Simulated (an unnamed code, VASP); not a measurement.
# SnSeS in two plane-wave programs, part 3 of 3

One calculation is typed for both programs; each brings its own data sets. How far apart do they land? The cell is taken from a series of runs on this material, whose earlier steps may have relaxed, scaled, displaced or heated it; both programs get it as it stands.

VASP 6.6.1 and the unnamed code.

So far: unnamed code: zone-centre phonons, PBEsol, pair 1; Side by side; What the set-up changes; VASP: zone-centre phonons, PBEsol, pair 2; the unnamed code: zone-centre phonons, PBEsol, pair 2; Differences.

**9. VASP: zone-centre phonons, PBEsol, pair 3**

Level of this step: PBEsol; plane waves and PAW (Sn_d, S, Se) (VASP).

Second derivatives magnify differences that forces hide, and they need a tight electronic threshold.

Input file INCAR:

```
SYSTEM = SnSeS
PREC = Accurate
ENCUT = 500
EDIFF = 1E-08
NELM = 120
ISMEAR = 0
SIGMA = 0.01
LREAL = .FALSE.
ALGO = Normal
GGA = PS
NBANDS = 19
LORBIT = 11
LWAVE = .FALSE.
LCHARG = .FALSE.
ISIF = 2
LDIPOL = .TRUE.
IDIPOL = 3
DIPOL = 0.5 0.5 0.332
LVHAR = .TRUE.
IBRION = 8
LASPH = .TRUE.
GGA_COMPAT = .FALSE.
EFERMI = MIDGAP
NELMDL = -8
KPAR = 2
```

Input file POSCAR:

```
SnSeS
1.0
    3.6500415725      0.0000000000      0.0000000000
   -1.8250207862      3.2255395170      0.0000000000
    0.0000000000      0.0000000000     30.0000000000
Sn S Se
1 1 1
Direct
    0.9997304648      0.9994609296      0.3339270371
    0.3327220656      0.6654441311      0.3827986126
    0.6675474696      0.3350949393      0.2799410172
```

Input file KPOINTS:

```
Automatic mesh
0
Gamma
9 9 1
0 0 0
```

Potentials, in the order of the species: Sn_d, S and Se (PBE family, release 64).

Launch:

```
$ mpirun -np 2 vasp_std
```

Numbers of over 12 decimals in the logs are rounded to 6 here.

The program printed:

```text
[... set-up lines as in an earlier step ...]
 entering main loop
       N       E                     dE             d eps       ncg     rms          rms(c)
DAV:   1     0.179007990833E+03    0.17901E+03   -0.10395E+04  1150   0.997E+02
DAV:   2     0.783302264216E+01   -0.17117E+03   -0.16470E+03  1276   0.219E+02
DAV:   3    -0.133658441684E+02   -0.21199E+02   -0.21083E+02  1225   0.905E+01
DAV:   4    -0.139061955026E+02   -0.54035E+00   -0.53962E+00  1373   0.174E+01
[...]
DAV:  29    -0.135317865387E+02   -0.33549E-07    0.36666E-10  1012   0.518E-05    0.443E-05
DAV:  30    -0.135317865489E+02   -0.10248E-07    0.49341E-10   967   0.291E-05    0.438E-06
DAV:  31    -0.135317865528E+02   -0.38631E-08    0.50220E-10   901   0.194E-05
   1 F= -.13531787E+02 E0= -.13531787E+02  d E =0.000000E+00
 Linear response reoptimize wavefunctions to high precision
DAV:   1    -0.135317865554E+02   -0.25693E-08    0.51258E-10   962   0.184E-05
DAV:   2    -0.135317865554E+02   -0.67303E-10    0.51708E-10   844   0.707E-06
 Linear response DOF=           9
 Linear response progress:
[...]
RMM:   9    -0.782783490097E-01   -0.27174E-07    0.13497E-07  2019   0.185E-04    0.218E-05
RMM:  10    -0.782782540113E-01    0.94998E-07    0.36876E-08  2027   0.705E-05    0.834E-06
RMM:  11    -0.782782446737E-01    0.93375E-08    0.81548E-09  2072   0.297E-05    0.579E-06
 first order change of Fermi-energy   0.51105E+00
 force on displaced ion       3 direction 2 :  -0.000  -3.475   0.120
 Linear response progress:
  Degree of freedom:   9/  9
       N       E                     dE             d eps       ncg     rms          rms(c)
RMM:   1    -0.134774940177E+00   -0.13477E+00   -0.20909E-02  2201   0.192E+00
RMM:   2    -0.111343869948E+00    0.23431E-01   -0.11225E-02  1932   0.571E-01    0.157E-01
RMM:   3    -0.109619900792E+00    0.17240E-02   -0.25613E-03  1728   0.218E-01    0.855E-02
RMM:   4    -0.109427699220E+00    0.19220E-03   -0.27825E-04  1847   0.920E-02    0.401E-02
[...]
RMM:  23    -0.109852271934E+00   -0.58523E-07   -0.35851E-09  1899   0.615E-06    0.504E-07
RMM:  24    -0.109852296597E+00   -0.24663E-07    0.82208E-10  1809   0.502E-06    0.295E-07
RMM:  25    -0.109852303795E+00   -0.71981E-08   -0.83008E-10  1513   0.443E-06    0.954E-08
 first order change of Fermi-energy  -0.17644E+01
 force on displaced ion       3 direction 3 :   0.000   0.120 -11.435
 Linear response finished
```

Parts of OUTCAR (step 9):

```text
  Total        1.1129012      0.2721827      0.0243377      0.0000000      0.0002055      0.0000000
  in kB        5.0483068      1.2346667      0.1104000      0.0000000      0.0009324      0.0000000
  external PRESSURE =       2.1311245 kB  Pullay stress =       0.0000000 kB

 POSITION                                       TOTAL-FORCE (eV/Angst)
 -----------------------------------------------------------------------------------
      1.82502      3.22380     10.01781        -0.000000     -0.001095      0.015906
      0.00000      2.14642     11.48396         0.000000      0.000520      0.005675
      1.82502      1.08086      8.39823         0.000000      0.000576     -0.021581
 -----------------------------------------------------------------------------------
    total drift:                                0.000000     -0.000170      0.000936

[... 1 part as in an earlier step ...]

[... 1 further part left out ...]
```

**10. The unnamed code: zone-centre phonons, PBEsol, pair 3**

The same cell, functional and mesh now go to the unnamed code, which takes its cutoff from its data sets.

The cell is taken from a series of runs on this material, whose earlier steps may have relaxed, scaled, displaced or heated it; both programs get it as it stands.

Input file input.yaml:

```yaml
crystal:
  lattice:
    - [3.6500415725, 0.0, 0.0]
    - [-1.8250207862, 3.225539517, 0.0]
    - [0.0, 0.0, 30.0]
  atoms:
    - { symbol: Sn, position: [-0.0002695352, -0.0005390704, 0.3339270371] }
    - { symbol: S, position: [0.3327220656, 0.6654441311, 0.3827986126] }
    - { symbol: Se, position: [0.6675474696, 0.3350949393, 0.2799410172] }
  periodic: [true, true, false]
kpoints:
  mp_grid: { grid: [9, 9, 1] }
hamiltonian:
  xc: pbesol
  pseudopotentials: { kind: paw, paw: { folder: soft_1 }, xc_functional: pbe }
scf:
  occupations: { method: fixed }
output:
  eigenvalues: true
phonons:
  method: dfpt
```

Launch:

```
$ dft run input.yaml --threads 8 --pin off --max-ram 16384MiB --backend cpu --events-out ev --progress --plain --runs-dir out
```

The program printed:

```text
[...]
Crystal: 3 atoms, lattice volume = 353.201 Å³
Basis set: ecut = 420 eV, 6885 PW (Γ), exchange–correlation on 50×50×432 points (8 copies of the dense FFT grid, shifted against one another)
Bands: 22, of which v1, the nominal top of the filled ones, is band 18 counted from 1 (17 counted from 0)
Symmetry: 2 space group operations
k-points: 25 of 81 (time reversal used)
[...]
k-point 2: bands = [... 14 lower, -8.0369, -7.7318, -7.2033, -6.1492, -3.8274, -1.8061, -0.6041, -0.2822]
  k-point 24: bands = [... 14 lower, -9.6097, -8.4093, -7.5566, -6.7769, -3.9634, -1.2241, -0.5349, 0.0162]
[...]
ASR residual: 1.391e-4 → 0.000e0 eV/Å²; symmetrization residual: 2.136e-5 eV/Å²
  ASR residual per site (eV/Å²): 1.39e-4 1.03e-4 2.96e-5
  Γ frequencies (cm⁻¹): 0.00 0.00 0.00 133.73 135.41 186.77 195.17 225.79 331.69
[...]
[key lines of the parts left out:]
SCF converged after 13 iterations
Free energy (F): -12260.012091 eV
Fermi energy:    -5.971140 eV
```

Run time: 32 s. Hardware: 8 threads of Arm Neoverse V2, shared host; peak memory 1.4 GiB.

**11. Side by side**

What differs besides the data sets and the points named for the pairs above, as far as they apply: the data sets hold 36 valence electrons in the unnamed code (on its PAW soft_1 files) and 26 in VASP. Total energies have different zeros and are not compared.

Compared:

```tsv
quantity	unnamed code	VASP	difference
frequency 1 of the sorted lists (cm⁻¹)	0.0	-46.6	+46.6
```

That frequency is where the two lists differ most. Here are all the zone-centre modes by rising frequency (cm⁻¹; imaginary ones negative). Three are rigid translations and should lie at zero:

```tsv
program	modes
unnamed code	0.0, 0.0, 0.0, 133.7, 135.4, 186.8, 195.2, 225.8, 331.7
VASP	-46.6, -0.4, -0.1, 134.0, 135.8, 185.4, 194.2, 221.8, 341.7
```

Not compared: the zone-centre modes one by one (VASP has an acoustic mode far from zero). Where the cell holds vacuum, a pressure given here is an average over it and none of the material.

**12. Results**

```json
{
 "difference in frequency 1 of the sorted lists (zone-centre phonons, PBEsol, pair 1)": "47 cm⁻¹",
 "difference in frequency 1 of the sorted lists (zone-centre phonons, PBEsol, pair 2)": "47 cm⁻¹",
 "difference in frequency 1 of the sorted lists (zone-centre phonons, PBEsol, pair 3)": "47 cm⁻¹"
}
```

**Reading.** The difference in frequency 1 of the sorted lists is 47 cm⁻¹ (zone-centre phonons, PBEsol, pair 1). The data sets hold unlike numbers of valence electrons (36 in the unnamed code and 26 in VASP), so part of the differences may come from the potentials. Zone-centre phonons, PBEsol, pair 1, VASP with the data sets Sn_sv_GW, S and Se and a cutoff of 600 eV: the difference in frequency 1 of the sorted lists goes from 47 to 254 cm⁻¹. What causes the difference of the zone-centre phonons, PBEsol, pair 2 pair stays open here. What causes the difference of the zone-centre phonons, PBEsol, pair 3 pair stays open here. Such differences can come from data sets, numerical settings and the points named under the comparisons, not from the functional's error against experiment.

**Correction: the dipole correction in a response run**

Step 6, named below, is in an earlier part.

The input of VASP's phonon run in step 6 combines linear response (IBRION = 8) with the dipole correction (LDIPOL). VASP doesn't warn of that, but in this version the combination can spoil the modes that move atoms along the normal. The modes show it: a free slab can be moved in any direction at no cost, so three of them must be zero, yet only two lie within 10 cm⁻¹ of zero.

The rerun leaves the dipole correction out. Changes to INCAR:

```diff
-LDIPOL = .TRUE.
-IDIPOL = 3
-DIPOL = 0.5 0.5 0.332
-LVHAR = .TRUE.
-KPAR = 2
+KPAR = 4
```

KPAR shares the k points among the ranks. The runs side by side:

| run | LDIPOL |
| --- | --- |
| first run | on |
| rerun | off |
| finite displacements | on |

The modes in cm⁻¹, with imaginary ones negative and each column sorted, so that a row need not be the same vibration throughout:

| no. | first run | rerun | finite displacements |
| --- | --- | --- | --- |
| 1 | -46.6 | -0.3 | -0.2 |
| 2 | -0.3 | -0.3 | -0.1 |
| 3 | -0.3 | -0.3 | -0.1 |
| 4 | 135.0 | 135.0 | 134.9 |
| 5 | 135.0 | 135.0 | 134.9 |
| 6 | 189.9 | 189.9 | 189.9 |
| 7 | 189.9 | 189.9 | 189.9 |
| 8 | 221.8 | 226.3 | 226.4 |
| 9 | 341.6 | 332.0 | 332.5 |

Finite displacements (IBRION = 6) are an independent check, and do work with the dipole correction. Row by row, the rerun and that check differ by at most 0.6 cm⁻¹. Differences are taken before rounding. The first run was on 2 MPI ranks of Intel Xeon 6975P-C (Granite Rapids), shared host. The new runs used another build of VASP 6.6.1, on 4 MPI ranks of AMD EPYC (Zen 4) in a virtual machine, shared host.

The same test was made on these other runs of the study (modes are numbered from the lowest):

| run | quantity | first | rerun |
| --- | --- | --- | --- |
| PBEsol phonon run, Sn_d + S + Se, first cell vector 3.725 Å | mode 1 (cm⁻¹) | -46.6 | -0.3 |
|  | mode 9 (cm⁻¹) | 345.1 | 335.5 |
| PBEsol phonon run, Sn_sv_GW + S + Se, first cell vector 3.725 Å | mode 1 (cm⁻¹) | -254.3 | -2.2 |
|  | mode 9 (cm⁻¹) | 459.4 | 334.7 |
| PBEsol phonon run, Sn_d + S + Se, first cell vector 3.650 Å (step 9) | mode 1 (cm⁻¹) | -46.6 | -0.4 |
|  | mode 9 (cm⁻¹) | 341.7 | 332.1 |

The run with the data sets Sn_sv_GW, S and Se had the dipole correction on too, so the difference in frequency given for it above doesn't measure what the data sets change. Row by row, its rerun and the unnamed code differ by at most 2.8 cm⁻¹.

Row by row, the first run and the rerun differ most at no. 1 (-46.6 against -0.3 cm⁻¹) and no. 9 (341.6 against 332.0 cm⁻¹). These values supersede the first ones. Other numbers and conclusions that rest on the first run may be off too.

[Lines on the potential files, build, host, timing and source positions are cut from VASP's logs without a mark.]

[Logs are printed without paths, hosts, clocks, repeated set-up lines and the standing remarks that a program may print on its own settings, such as how far it seeks lower states.]

[Hosts, paths, dates, database ids (printed as entryN), source tags and the programs' standing remarks are cut or masked in the printed files.]

[VASP runs that did not converge can be left out without a line of their own.]
